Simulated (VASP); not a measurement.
# Tm: a series over U

Aim: follow the moments and the gap of Tm as U grows. The start is a cell from a database of measured crystal structures.

Method: PBE, spin-polarised from a ferromagnetic start; plane waves and PAW (Tm), in the first sound run; inputs show where later runs differ, in VASP 6.6.1.

### 1. The starting structure

The structure is hexagonal, space group P6_3/mmc (No. 194). The conventional cell has a = 3.538 Å, b = 3.538 Å, c = 5.555 Å, α = 90.00°, β = 90.00°, γ = 120.00°. Tm has 12 Tm at 3.45 to 3.54 Å nearest.

### 2. Series over U, start order fm, U 0

U penalises partly filled orbitals; repeating the run over U shows how far moments and gap depend on it.

Input file INCAR:

```
SYSTEM = Tm
PREC = Accurate
ENCUT = 420
EDIFF = 1E-06
NELM = 150
ISMEAR = 1
SIGMA = 0.1
LREAL = .FALSE.
ALGO = Normal
GGA = PE
NBANDS = 34
ISPIN = 2
MAGMOM = 2 2
LASPH = .TRUE.
LMAXMIX = 6
AMIX = 0.2
BMIX = 1E-04
AMIX_MAG = 0.8
BMIX_MAG = 1E-04
LORBIT = 11
LWAVE = .FALSE.
LCHARG = .FALSE.
NEDOS = 1200
```

Input file POSCAR:

```
Tm
1.0
    3.5375000000      0.0000000000      0.0000000000
   -1.7687500000      3.0635648659      0.0000000000
    0.0000000000      0.0000000000      5.5546000000
Tm
2
Direct
    0.6666666667      0.3333333333      0.7500000000
    0.3333333333      0.6666666667      0.2500000000
```

Input file KPOINTS:

```
Automatic mesh
0
Gamma
6 6 3
0 0 0
```

PAW data sets: Tm (PBE family, release 64).

On the command line:

```console
$ mpirun -np 1 vasp_std
```

Log:

```text
[banner, memory and clock lines left out]
running    1 mpi-ranks, on    1 nodes
 distrk:  each k-point on    1 cores,    1 groups
 distr:  one band on    1 cores,    1 groups

 POSCAR found type information on POSCAR Tm
 POSCAR found :  1 types and       2 ions
 LDA part: xc-table for (Slater+PW92), standard interpolation
 POSCAR, INCAR and KPOINTS ok, starting setup
 FFT: planning ... GRIDC
 FFT: planning ... GRID_SOFT
 FFT: planning ... GRID
 WAVECAR not read
 entering main loop
       N       E                     dE             d eps       ncg     rms          rms(c)
DAV:   1     0.286531616197E+03    0.28653E+03   -0.13205E+04  2856   0.679E+03
DAV:   2     0.533542951342E+02   -0.23318E+03   -0.21614E+03  2464   0.726E+02
DAV:   3     0.517493125342E+01   -0.48179E+02   -0.46173E+02  2682   0.168E+02
DAV:   4    -0.518045857007E+01   -0.10355E+02   -0.10128E+02  3488   0.738E+01
DAV:   5    -0.718602439816E+01   -0.20056E+01   -0.19438E+01  3588   0.366E+01    0.332E+01
DAV:   6    -0.767051238493E+01   -0.48449E+00   -0.31065E+00  3696   0.196E+01    0.226E+01
DAV:   7    -0.778049235552E+01   -0.10998E+00   -0.51370E-01  3654   0.134E+01    0.160E+01
DAV:   8    -0.880083433376E+01   -0.10203E+01   -0.20056E+00  2738   0.397E+01    0.319E+01
DAV:   9    -0.803774973158E+01    0.76308E+00   -0.62003E-01  2640   0.259E+01    0.112E+01
DAV:  10    -0.810914879219E+01   -0.71399E-01   -0.41112E-01  3536   0.182E+01    0.634E+00
DAV:  11    -0.807225905200E+01    0.36890E-01   -0.83040E-02  3538   0.689E+00    0.354E+00
DAV:  12    -0.797167883892E+01    0.10058E+00   -0.45137E-02  3060   0.140E+01    0.181E+00
DAV:  13    -0.793570649732E+01    0.35972E-01   -0.32606E-01  3360   0.122E+01    0.217E+00
DAV:  14    -0.795617129205E+01   -0.20465E-01   -0.27070E-02  3496   0.586E+00    0.181E+00
DAV:  15    -0.795551516016E+01    0.65613E-03   -0.32852E-03  3512   0.159E+00    0.161E+00
DAV:  16    -0.795280764404E+01    0.27075E-02   -0.94553E-03  2636   0.484E+00    0.956E-01
DAV:  17    -0.795002022630E+01    0.27874E-02   -0.21149E-02  3030   0.867E+00    0.842E-01
DAV:  18    -0.794660357809E+01    0.34166E-02   -0.10524E-02  3472   0.244E+00    0.871E-01
DAV:  19    -0.794633411188E+01    0.26947E-03   -0.38161E-03  3616   0.234E+00    0.797E-01
DAV:  20    -0.794649757482E+01   -0.16346E-03   -0.44685E-04  3530   0.315E-01    0.876E-01
DAV:  21    -0.794601958919E+01    0.47799E-03   -0.12709E-04  3442   0.557E-01    0.718E-01
DAV:  22    -0.794550504185E+01    0.51455E-03   -0.71329E-04  3190   0.146E+00    0.191E-01
DAV:  23    -0.794532384278E+01    0.18120E-03   -0.58006E-04  3294   0.136E+00    0.131E-01
DAV:  24    -0.794534252204E+01   -0.18679E-04   -0.15345E-04  3596   0.346E-01    0.107E-01
DAV:  25    -0.794534534560E+01   -0.28236E-05   -0.32596E-05  3224   0.372E-02    0.100E-01
DAV:  26    -0.794534849988E+01   -0.31543E-05   -0.24400E-06  1550   0.808E-02    0.842E-02
DAV:  27    -0.794535575518E+01   -0.72553E-05   -0.15329E-05  3022   0.218E-01    0.598E-02
DAV:  28    -0.794535842694E+01   -0.26718E-05   -0.78393E-06  2178   0.578E-02    0.338E-02
DAV:  29    -0.794535717548E+01    0.12515E-05   -0.49976E-06  1528   0.692E-02    0.236E-02
DAV:  30    -0.794535817936E+01   -0.10039E-05   -0.27132E-06  1958   0.458E-02    0.120E-02
DAV:  31    -0.794535855126E+01   -0.37190E-06   -0.17237E-06  1438   0.182E-02
   1 F= -.79453586E+01 E0= -.79487253E+01  d E =0.101002E-01  mag=     2.2254
```

It took 50 s on 1 MPI rank of Intel Xeon 6975P-C (Granite Rapids), shared host; peak memory 0.19 GiB.

The logs omit lines about the potential files and the build; timing stands in the text.

From OUTCAR (step 2):

```text
ion  position               nearest neighbor table
   1  0.667  0.333  0.750-   2 3.45   2 3.45   2 3.45   2 3.45   2 3.45   2 3.45
   2  0.333  0.667  0.250-   1 3.45   1 3.45   1 3.45   1 3.45   1 3.45   1 3.45

  LATTYP: Found a hexagonal cell.
 ALAT       =     3.5375000000
 C/A-ratio  =     1.5702049470

 Subroutine GETGRP returns: Found 24 space group operations
 (whereof 12 operations were pure point group operations)

The static configuration has the point symmetry D_3d.
 The point group associated with its full space group is D_6h.

 Found     14 irreducible k-points:

   k-points           NKPTS =     14   k-points in BZ     NKDIM =     14   number of bands    NBANDS=     34

   dimension x,y,z NGX =    24 NGY =   24 NGZ =   40
   dimension x,y,z NGXF=    48 NGYF=   48 NGZF=   80

   ENCUT  =  420.0 eV  30.87 Ry    5.56 a.u.   5.91  5.91  9.28*2*pi/ulx,y,z

   NELECT =      46.0000    total number of electrons

 k-points in reciprocal lattice and weights: Automatic mesh
   0.00000000  0.00000000  0.00000000       0.009
   0.16666667 -0.00000000  0.00000000       0.056
   0.33333333  0.00000000  0.00000000       0.056
   0.50000000  0.00000000  0.00000000       0.028
   0.16666667  0.16666667  0.00000000       0.056
   0.33333333  0.16666667  0.00000000       0.111
   0.33333333  0.33333333  0.00000000       0.019
   0.00000000  0.00000000  0.33333333       0.019
   0.16666667 -0.00000000  0.33333333       0.111
[...]
0.33333333  0.16666667  0.33333333       0.222
   0.33333333  0.33333333  0.33333333       0.037

 average (electrostatic) potential at core
       1 -36.0241       2 -36.0241

 E-fermi :   2.2371

 spin component 1
 k-point     1 :       0.0000    0.0000    0.0000
  band No.  band energies     occupation
    ...
     20       1.1308      1.00000
     21       1.1328      1.00000
     22       1.1328      1.00000
     23       1.1391      1.00000
     24       1.1455      1.00000
     25       3.6252     -0.00000
     26       5.0693      0.00000
     27       5.0693      0.00000
     28       5.4252      0.00000
     29       5.8590      0.00000
    ...

 k-point     2 :       0.1667   -0.0000    0.0000
  band No.  band energies     occupation
    ...
     20       1.1143      1.00000
     21       1.1291      1.00000
     22       1.1405      1.00000
     23       1.1493      1.00000
     24       1.2694      1.00000
     25       3.1485     -0.00000
     26       3.9511     -0.00000
     27       5.1039      0.00000
     28       5.7110      0.00000
     29       5.7344      0.00000
    ...

 k-point     3 :       0.3333    0.0000    0.0000
  band No.  band energies     occupation
    ...
     20       1.1266      1.00000
     21       1.1429      1.00000
     22       1.1576      1.00000
     23       1.1706      1.00000
     24       1.9329      1.00007
     25       2.3270     -0.01116
     26       2.9979     -0.00000
     27       4.6220      0.00000
     28       4.8637      0.00000
     29       5.0860      0.00000
    ...

 k-point     4 :       0.5000    0.0000    0.0000
  band No.  band energies     occupation
    ...
     21       1.1533      1.00000
     22       1.1610      1.00000
     23       1.1923      1.00000
     24       1.4390      1.00000
     25       1.9658      1.00043
     26       2.6508     -0.00000
     27       4.5594      0.00000
     28       4.7709      0.00000
     29       5.2418      0.00000
     30       9.2954      0.00000
    ...

 k-point     5 :       0.1667    0.1667    0.0000
  band No.  band energies     occupation
    ...
     20       1.1213      1.00000
     21       1.1346      1.00000
     22       1.1490      1.00000
     23       1.1508      1.00000
     24       2.1344      1.02771
     25       2.5764     -0.00001
     26       3.0105     -0.00000
     27       4.4751      0.00000
     28       4.7942      0.00000
     29       5.4300      0.00000
    ...

 k-point     6 :       0.3333    0.1667    0.0000
  band No.  band energies     occupation
    ...
     21       1.1367      1.00000
     22       1.1418      1.00000
     23       1.1847      1.00000
     24       2.0481      1.01122
     25       2.1305      1.03071
     26       2.5957     -0.00000
     27       4.3613      0.00000
     28       4.6970      0.00000
     29       5.0459      0.00000
     30       7.9548      0.00000
    ...

  Total        0.7204148      0.7204148      1.0835076      0.0000000     -0.0000000      0.0000000
  in kB       19.1741834     19.1741834     28.8380716      0.0000000     -0.0000000      0.0000000
  external PRESSURE =      22.3954795 kB  Pullay stress =       0.0000000 kB

  energy-cutoff  :      420.00
  volume of cell :       60.20
      direct lattice vectors                 reciprocal lattice vectors
     3.537500000  0.000000000  0.000000000     0.282685512  0.163208557  0.000000000
    -1.768750000  3.063564866  0.000000000     0.000000000  0.326417113  0.000000000
     0.000000000  0.000000000  5.554600000     0.000000000  0.000000000  0.180030965

 POSITION                                       TOTAL-FORCE (eV/Angst)
 -----------------------------------------------------------------------------------
      1.76875      1.02119      4.16595         0.000000      0.000000      0.000000
     -0.00000      2.04238      1.38865        -0.000000      0.000000     -0.000000
 -----------------------------------------------------------------------------------
    total drift:                               -0.000000      0.000000     -0.000000

  FREE ENERGIE OF THE ION-ELECTRON SYSTEM (eV)
  ---------------------------------------------------
  free  energy   TOTEN  =        -7.9453585513 eV

  energy  without entropy=       -7.9554587365  energy(sigma->0) =       -7.94872528

 total charge
# of ion       s       p       d       f       tot
--------------------------------------------------
    1        2.219   5.939   0.430  12.479  21.068
    2        2.219   5.939   0.430  12.479  21.068
--------------------------------------------------
tot          4.439  11.878   0.861  24.958  42.136

 magnetization (x)
# of ion       s       p       d       f       tot
--------------------------------------------------
    1        0.002  -0.039  -0.052   1.320   1.231
    2        0.002  -0.039  -0.052   1.320   1.231
--------------------------------------------------
tot          0.004  -0.078  -0.105   2.640   2.461

[... 6 further parts left out ...]
```

The magnetic state follows from one typed start and may not be the lowest. The k-mesh is coarse for a metal. Without U or exact exchange the f electrons of Tm come out too delocalised, which can shrink the cell and pin f bands at the Fermi level.

This step gave:

```
electronic cycles                                 : 31
electrons                                         : 46
free energy (TOTEN)                               : -7.945 eV
energy at zero smearing                           : -7.949 eV
Fermi energy                                      : 2.237 eV
moment of the cell, from the last line of the log : 2.225 μB
labelled metallic, from the levels on this mesh   : yes
DOS at the Fermi level                            : 12.22 states/eV/cell
```

Spin moment in the PAW sphere by atom:

```csv
atom,spin moment in the PAW sphere (μB)
Tm1,1.23
Tm2,1.23
```

The density of states has structure finer than the step of the table below, so its rows give means over 1 eV, whole bins alone (the curve runs from -12.0 to 7.89 eV). Peaks (eV: height): total up -1.7: 12.6, -1.2: 46.3; total down -0.5: 28.8, -0.2: 21.7, 2.4: 3.74; Tm d up 3.2: 1.56, 6.2: 1.73, 7.0: 1.71, 7.6: 2.66; Tm d down 2.4: 1.64, 3.2: 1.34, 7.0: 1.81, 7.7: 2.74; Tm f up -1.8: 12.0, -1.2: 45.1.

Means over bins of 0.108 eV. Table of density of states by energy, zero at the Fermi level; means over each step; values in states/eV/cell:

| energy (eV) | total up | total down | Tm d up | Tm d down | Tm f up | Tm f down |
| --- | --- | --- | --- | --- | --- | --- |
| -6 | 0 | 9.9e-4 | 0 | 0 | 0 | 0 |
| -5 | 0.0567 | 0.0822 | 8.2e-5 | 1.4e-4 | 0 | 0 |
| -4 | 0.161 | 0.167 | 0.00102 | 0.00145 | 0 | 4.5e-5 |
| -3 | 0.278 | 0.307 | 0.0102 | 0.0143 | 8.8e-4 | 4.8e-4 |
| -2 | 4.55 | 0.578 | 0.0686 | 0.0738 | 4.02 | 0.0102 |
| -1 | 10.7 | 5.37 | 0.151 | 0.169 | 9.89 | 4.59 |
| 0 | 1.09 | 10.2 | 0.334 | 0.366 | 0.0440 | 8.89 |
| 1 | 1.13 | 1.18 | 0.360 | 0.300 | 0.0272 | 0.268 |
| 2 | 1.68 | 1.72 | 0.704 | 0.704 | 0.0378 | 0.0903 |
| 3 | 1.42 | 1.38 | 0.748 | 0.719 | 0.0214 | 0.0305 |
| 4 | 0.489 | 0.479 | 0.300 | 0.286 | 0.00707 | 0.00872 |
| 5 | 0.993 | 0.974 | 0.628 | 0.608 | 0.0200 | 0.0229 |
| 6 | 1.04 | 1.06 | 0.659 | 0.660 | 0.0211 | 0.0255 |
| 7 | 1.50 | 1.30 | 1.10 | 0.928 | 0.0169 | 0.0185 |

The density of states holds every band computed, so its fall toward the upper end of the range is no gap.

Energy at zero smearing: -7.94873 eV.

### 3. Series over U, start order AFM, U 0

This step: PBE, spin-polarised from an antiferromagnetic start; plane waves and PAW (Tm) (VASP 6.6.1).

INCAR, as its differences from that of step 2:

```diff
@@ -12,3 +12,3 @@
 ISPIN = 2
-MAGMOM = 2 2
+MAGMOM = 2 -2
 LASPH = .TRUE.
```

POSCAR is that of step 2.

KPOINTS is that of step 2.

On the command line:

```console
$ mpirun -np 1 vasp_std
```

Log:

```text
[... set-up lines as in an earlier step ...]
 entering main loop
       N       E                     dE             d eps       ncg     rms          rms(c)
DAV:   1     0.285127129225E+03    0.28513E+03   -0.12992E+04  2872   0.677E+03
DAV:   2     0.537098925409E+02   -0.23142E+03   -0.21504E+03  2506   0.741E+02
DAV:   3     0.630798119204E+01   -0.47402E+02   -0.45425E+02  2646   0.168E+02
DAV:   4    -0.534608281536E+01   -0.11654E+02   -0.11442E+02  3554   0.794E+01
DAV:   5    -0.719906516400E+01   -0.18530E+01   -0.18221E+01  3614   0.382E+01    0.336E+01
DAV:   6    -0.766598953442E+01   -0.46692E+00   -0.31157E+00  3758   0.215E+01    0.203E+01
DAV:   7    -0.848366636509E+01   -0.81768E+00   -0.36965E+00  3072   0.372E+01    0.379E+01
DAV:   8    -0.912194034876E+01   -0.63827E+00   -0.42208E-01  3712   0.152E+01    0.476E+01
DAV:   9    -0.912823138925E+01   -0.62910E-02   -0.74056E-02  3416   0.148E+00    0.476E+01
DAV:  10    -0.883583322567E+01    0.29240E+00   -0.49764E-02  3032   0.639E+00    0.442E+01
[... 93 further cycles ...]
DAV: 104    -0.788586491160E+01    0.31975E-04   -0.90434E-05  3384   0.105E-01    0.702E-01
DAV: 105    -0.788565144364E+01    0.21347E-03   -0.12610E-04  3268   0.168E-01    0.659E-01
DAV: 106    -0.788527535280E+01    0.37609E-03   -0.52075E-04  2672   0.514E-01    0.613E-01
DAV: 107    -0.788232514531E+01    0.29502E-02   -0.39509E-03  2688   0.136E+00    0.656E-01
DAV: 108    -0.788381839404E+01   -0.14932E-02   -0.38241E-04  2928   0.808E-01    0.619E-01
DAV: 109    -0.788515812170E+01   -0.13397E-02   -0.80841E-04  2900   0.742E-01    0.539E-01
DAV: 110    -0.788566074749E+01   -0.50263E-03   -0.40138E-04  3164   0.478E-01    0.490E-01
DAV: 111    -0.788590233490E+01   -0.24159E-03   -0.42822E-04  2940   0.476E-01    0.447E-01
DAV: 112    -0.788591051099E+01   -0.81761E-05   -0.85578E-05  3112   0.683E-02    0.487E-01
DAV: 113    -0.788591025498E+01    0.25601E-06   -0.43250E-06  2536   0.402E-02
   1 F= -.78859103E+01 E0= -.78812785E+01  d E =-.138953E-01  mag=    -0.0000
```

Run time: 3 min. Hardware: 1 MPI rank; peak memory 0.2 GiB.

OUTCAR, selected parts (step 3):

```text
 Found     14 irreducible k-points:

   NELECT =      46.0000    total number of electrons

 E-fermi :   2.2699

 spin component 1
 k-point     1 :       0.0000    0.0000    0.0000
  band No.  band energies     occupation
    ...
     19       1.7857      1.00000
     20       1.7857      1.00000
     21       2.0867      1.01320
     22       2.0867      1.01320
     23       2.1873      0.99653
     24       2.2843      0.38012
     25       3.5982     -0.00000
     26       5.0646      0.00000
     27       5.0646      0.00000
     28       5.4721      0.00000
    ...

 k-point     2 :       0.1667   -0.0000    0.0000
  band No.  band energies     occupation
    ...
     19       1.7806      1.00000
     20       1.7876      1.00000
     21       2.0719      1.00852
     22       2.1023      1.01958
     23       2.2001      0.95935
     24       2.2924      0.31533
     25       3.1392     -0.00000
     26       3.9699     -0.00000
     27       5.1145      0.00000
     28       5.6979      0.00000
    ...

 k-point     3 :       0.3333    0.0000    0.0000
  band No.  band energies     occupation
    ...
     19       1.7898      1.00000
     20       1.8650      1.00000
     21       1.9961      1.00037
     22       2.1388      1.03443
     23       2.2426      0.72187
     24       2.2884      0.34701
     25       2.4654     -0.00922
     26       2.9970     -0.00000
     27       4.6580      0.00000
     28       4.8292      0.00000
    ...

 k-point     4 :       0.5000    0.0000    0.0000
  band No.  band energies     occupation
    ...
     19       1.7565      1.00000
     20       1.7904      1.00000
     21       1.8154      1.00000
     22       2.1295      1.03161
     23       2.1603      1.03245
     24       2.2809      0.40791
     25       2.4110     -0.03137
     26       2.6194     -0.00000
     27       4.5117      0.00000
     28       4.7483      0.00000
    ...

  Total       -0.7872357     -0.7872357      1.0991673      0.0000000      0.0000000      0.0000000
  in kB      -20.9526537    -20.9526537     29.2548621      0.0000000      0.0000000      0.0000000
  external PRESSURE =      -4.2168151 kB  Pullay stress =       0.0000000 kB

 POSITION                                       TOTAL-FORCE (eV/Angst)
 -----------------------------------------------------------------------------------
      1.76875      1.02119      4.16595        -0.000000      0.000000      0.000000
     -0.00000      2.04238      1.38865         0.000000     -0.000000      0.000000
 -----------------------------------------------------------------------------------
    total drift:                               -0.000000      0.000000     -0.000000

  FREE ENERGIE OF THE ION-ELECTRON SYSTEM (eV)
  ---------------------------------------------------
  free  energy   TOTEN  =        -7.8859102550 eV

  energy  without entropy=       -7.8720149941  energy(sigma->0) =       -7.88127850

 total charge
# of ion       s       p       d       f       tot
--------------------------------------------------
    1        2.220   5.936   0.430  12.492  21.078
    2        2.220   5.936   0.430  12.492  21.078
--------------------------------------------------
tot          4.441  11.873   0.859  24.983  42.156

 magnetization (x)
# of ion       s       p       d       f       tot
--------------------------------------------------
    1        0.004  -0.014   0.013   1.299   1.302
    2       -0.004   0.014  -0.013  -1.299  -1.302
--------------------------------------------------
tot          0.000   0.000   0.000   0.000   0.000

[... 9 parts as in an earlier step ...]

[... 4 further parts left out ...]
```

Numbers from this step:

```
electronic cycles       : 113
free energy (TOTEN)     : -7.886 eV
energy at zero smearing : -7.881 eV
Fermi energy            : 2.270 eV
```

Spin moment in the PAW sphere by atom:

```csv
atom,spin moment in the PAW sphere (μB)
Tm1,1.30
Tm2,-1.30
```

EDIFF was met while the residual of the charge density, rms(c), still stood at 0.05, so the density had not settled and the numbers of this run are doubtful.

Energy at zero smearing: -7.88128 eV.

### A fault in the set-up: the electronic cycle stopped too early

The electronic cycle of the single point in step 3 ended like this:

```text
DAV: 111    -0.788590233490E+01   -0.24159E-03   -0.42822E-04  2940   0.476E-01    0.447E-01
DAV: 112    -0.788591051099E+01   -0.81761E-05   -0.85578E-05  3112   0.683E-02    0.487E-01
DAV: 113    -0.788591025498E+01    0.25601E-06   -0.43250E-06  2536   0.402E-02
```

It met EDIFF = 1e-06 eV while the density's residual, rms(c) in the last column, was still 0.049. EDIFF only tests the change in energy from one step to the next, and that can pause while the density is still moving.

The rerun has a tighter EDIFF. Changes to INCAR:

```diff
-EDIFF = 1E-06
+EDIFF = 1E-09
-NELM = 150
+NELM = 300
+KPAR = 2
```

KPAR shares the k points among the ranks. Started by `mpirun -np 2 vasp_std`, it ends with:

```text
DAV: 128    -0.788589230841E+01    0.92550E-08   -0.39358E-10  1012   0.478E-04    0.360E-04
DAV: 129    -0.788589231496E+01   -0.65556E-08   -0.35167E-10  1012   0.254E-04    0.197E-04
DAV: 130    -0.788589231479E+01    0.17280E-09   -0.28614E-10  1000   0.233E-04
   1 F= -.78858923E+01 E0= -.78813454E+01  d E =-.136407E-01  mag=     0.0000
```

The runs of the test:

| run | EDIFF (eV) | last rms(c) | energy (eV) | pressure (GPa) | largest atomic moment (μB) | wall time |
| --- | --- | --- | --- | --- | --- | --- |
| first run | 1e-06 | 4.9e-02 | -7.8813 | -0.42 | 1.302 | 3 min |
| the same again | 1e-06 | 9.5e-02 | -7.8812 | 1.10 | 1.307 | 3.4 min |
| test | 1e-08 | 1.2e-04 | -7.8813 | 2.46 | 1.307 | 3 min |
| rerun | 1e-09 | 2.0e-05 | -7.8813 | 2.46 | 1.307 | 3.2 min |

The last two rows agree within 0.0001 eV, 0.01 GPa and 0.001 μB, so these results are converged in this setting to about that. The first run was on 1 MPI rank of Intel Xeon 6975P-C (Granite Rapids), shared host. The new runs used another build of VASP 6.6.1, on 2 MPI ranks of AMD EPYC (Zen 3) in a virtual machine, shared host.

The pressure goes from -0.42 to 2.46 GPa. An open f shell has many self-consistent states close together, and a small change of settings can tip a run from one into another. So part of these changes can be a change of state, and no run here is shown to hold the lowest.

(Part 1 of 4 ends here.)

[Lines on the potential files, build, host, timing and source positions are cut from VASP's logs without a mark.]

[Logs are printed without paths, hosts, clocks, repeated set-up lines and the standing remarks that a program may print on its own settings, such as how far it seeks lower states.]

[Hosts, paths, dates, database ids (printed as entryN), source tags and the programs' standing remarks are cut or masked in the printed files.]

[In band tables of VASP the shares of atoms and orbitals are scaled to a sum of 1 inside the atoms' spheres.]

[Runs that stopped without an error message from VASP are left out.]
